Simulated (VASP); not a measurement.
# Si: supercell bands unfolded

Si, Fd-3m (no. 227), 8 atoms in the cell. PBE, bands of a supercell unfolded onto the primitive cell; PAW potentials Si (PBE set).

## Input

INCAR.step1:
```
PREC = Accurate ; ENCUT = 450
EDIFF = 1E-6 ; ISMEAR = 0
SIGMA = 0.02 ; LASPH = T
LREAL = F ; ALGO = Normal
NELM = 120 ; LWAVE = F
LCHARG = F ; NBANDS = 11
KPAR = 2 ; GGA = PE
```

INCAR.step2, as INCAR.step1 but for:
```
- LREAL = F
- LWAVE = F
- NBANDS = 11
- KPAR = 2
+ LREAL = Auto
+ LWAVE = T
+ NBANDS = 26
+ NCORE = 4
```

INCAR.step3, as INCAR.step2 but for:
```
- NELM = 120
- LWAVE = T
- NCORE = 4
+ NELM = 3
+ ISTART = 1
+ LWAVE = F
+ LKPROJ = T
+ NPAR = 1
```

KPOINTS.step1:
```
k-points
0
Gamma
  10 10 5
```

KPOINTS.step2:
```
k-points
0
Gamma
  5 5 5
```

POSCAR.prim:
```
Si
1.0
    0.0000000000      2.7218511865      2.7218511865
    2.7218511865      0.0000000000      2.7218511865
    2.7218511865      2.7218511865      0.0000000000
Si
2
Direct
    0.5000000000      0.5000000000      0.5000000000
    0.7500000000      0.7500000000      0.7500000000
```

POSCAR.step1:
```
Si
1.0
    0.0000000000      2.7218511865      2.7218511865
    2.7218511865      0.0000000000      2.7218511865
    2.7218511865      2.7218511865      0.0000000000
Si
2
Direct
    0.5000000000      0.5000000000      0.5000000000
    0.7500000000      0.7500000000      0.7500000000
```

POSCAR.step2:
```
Si
1.0
    0.0000000000      5.4437023730      5.4437023730
    5.4437023730      0.0000000000      5.4437023730
    2.7218511865      2.7218511865      0.0000000000
Si
8
Direct
    0.2500000000      0.2500000000      0.5000000000
    0.2500000000      0.7500000000      0.5000000000
    0.7500000000      0.2500000000      0.5000000000
    0.7500000000      0.7500000000      0.5000000000
    0.3750000000      0.3750000000      0.7500000000
    0.3750000000      0.8750000000      0.7500000000
    0.8750000000      0.3750000000      0.7500000000
    0.8750000000      0.8750000000      0.7500000000
```

Commands (each step's output is kept before the next begins):
```
cat potpaw_PBE.64/Si/POTCAR > POTCAR
cp INCAR.step1 INCAR
cp KPOINTS.step1 KPOINTS
cp POSCAR.step1 POSCAR
mpirun -np 4 vasp_std > vasp.out
rm WAVECAR CHG
cp INCAR.step2 INCAR
cp KPOINTS.step2 KPOINTS
cp POSCAR.step2 POSCAR
mpirun -np 4 vasp_std > vasp.out
cp INCAR.step3 INCAR
mpirun -np 1 vasp_std > vasp.out
```

## Result

- Gap after unfolding (eV): 0.59
- Smallest direct gap after unfolding (eV): 2.56
- Mean change of the direct gaps against the primitive cell (eV): -0.001

Levels next to the gap by k point of the primitive cell, with the weight of each level there (of the pseudo-orbitals, which aren't normalised, so it needn't be 1 for a state of one k point):

| k point | Highest filled (eV) | Weight | Lowest empty (eV) | Weight | Gap there in the primitive cell (eV) |
|---|---|---|---|---|---|
| (0, 0, 0) | 5.76 | 1.03 | 8.32 | 1.02 | 2.56 |
| (-0.5, 0, 0) | 4.57 | 1.03 | 7.27 | 1.11 | 2.71 |
| (-0.4, 0, 0) | 4.64 | 1.03 | 7.35 | 1.11 |  |
| (-0.3, 0, 0) | 4.85 | 1.03 | 7.59 | 1.11 |  |
| (0.1, 0, 0) | 5.56 | 1.03 | 8.31 | 1.07 | 2.75 |
| (0.1, 0.1, 0) | 5.19 | 1.02 | 7.94 | 1.03 | 2.76 |
| (0.2, 0, 0) | 5.18 | 1.03 | 7.95 | 1.09 | 2.77 |
| (0.2, 0.2, 0) | 4.28 | 1.02 | 7.22 | 1.03 | 2.94 |
| (0.2, 0.1, 0) | 4.92 | 1.03 | 8.00 | 1.03 | 3.08 |
| (-0.3, -0.3, 0) | 3.54 | 1.02 | 6.63 | 1.04 |  |
| (-0.1, 0.1, 0) | 5.58 | 1.03 | 8.68 | 1.02 | 3.09 |
| (-0.2, 0.1, 0) | 5.26 | 1.03 | 8.46 | 1.08 | 3.21 |
| (-0.4, -0.4, 0) | 3.08 | 1.02 | 6.35 | 1.04 |  |
| (-0.3, 0.1, 0) | 4.85 | 1.03 | 8.15 | 1.09 | 3.30 |
| (0.3, 0.1, 0.2) | 4.79 | 1.03 | 8.10 | 1.03 | 3.31 |
| (0.3, 0.2, 0) | 3.93 | 1.02 | 7.32 | 1.03 | 3.39 |
| (-0.4, 0.1, 0) | 4.52 | 1.03 | 7.95 | 1.09 | 3.43 |
| (-0.3, -0.4, 0) | 3.34 | 1.02 | 6.82 | 1.04 |  |
| (-0.4, -0.5, 0) | 3.03 | 1.02 | 6.58 | 1.03 |  |
| (-0.5, -0.5, 0) | 2.93 | 1.02 | 6.48 | 1.03 | 3.55 |

VASP 6.6.1 took 136 s on 4 cores (AMD EPYC 7R43 (Zen 3)), a shared host.

Follow-up:

There is a warning in the output of the VASP run above:

```
You have a (more or less) 'small supercell' and for smaller cells
it is recommended to use the reciprocal-space projection scheme!
The real-space optimization is not efficient for small cells and it
is also less accurate ...
Therefore, set LREAL=.FALSE. in the INCAR file.
```

LREAL = Auto evaluates the projectors on a real-space grid. That approximation is meant to save time in large cells, and LREAL = .FALSE. avoids its error.

So the calculation was run again with this line in the INCAR, and nothing else changed:

```
LREAL = .FALSE.
```

The warning no longer appears.

|  | first run | second run |
| --- | --- | --- |
| gap on the k mesh (eV) | 0.59 | 0.59 |

Here the values hardly move, which could only be known by checking.

Both runs used VASP 6.6.1, the later one in a build with local bug fixes. The second took 60 s on one core of an Intel Xeon 6975P-C, on a shared host.
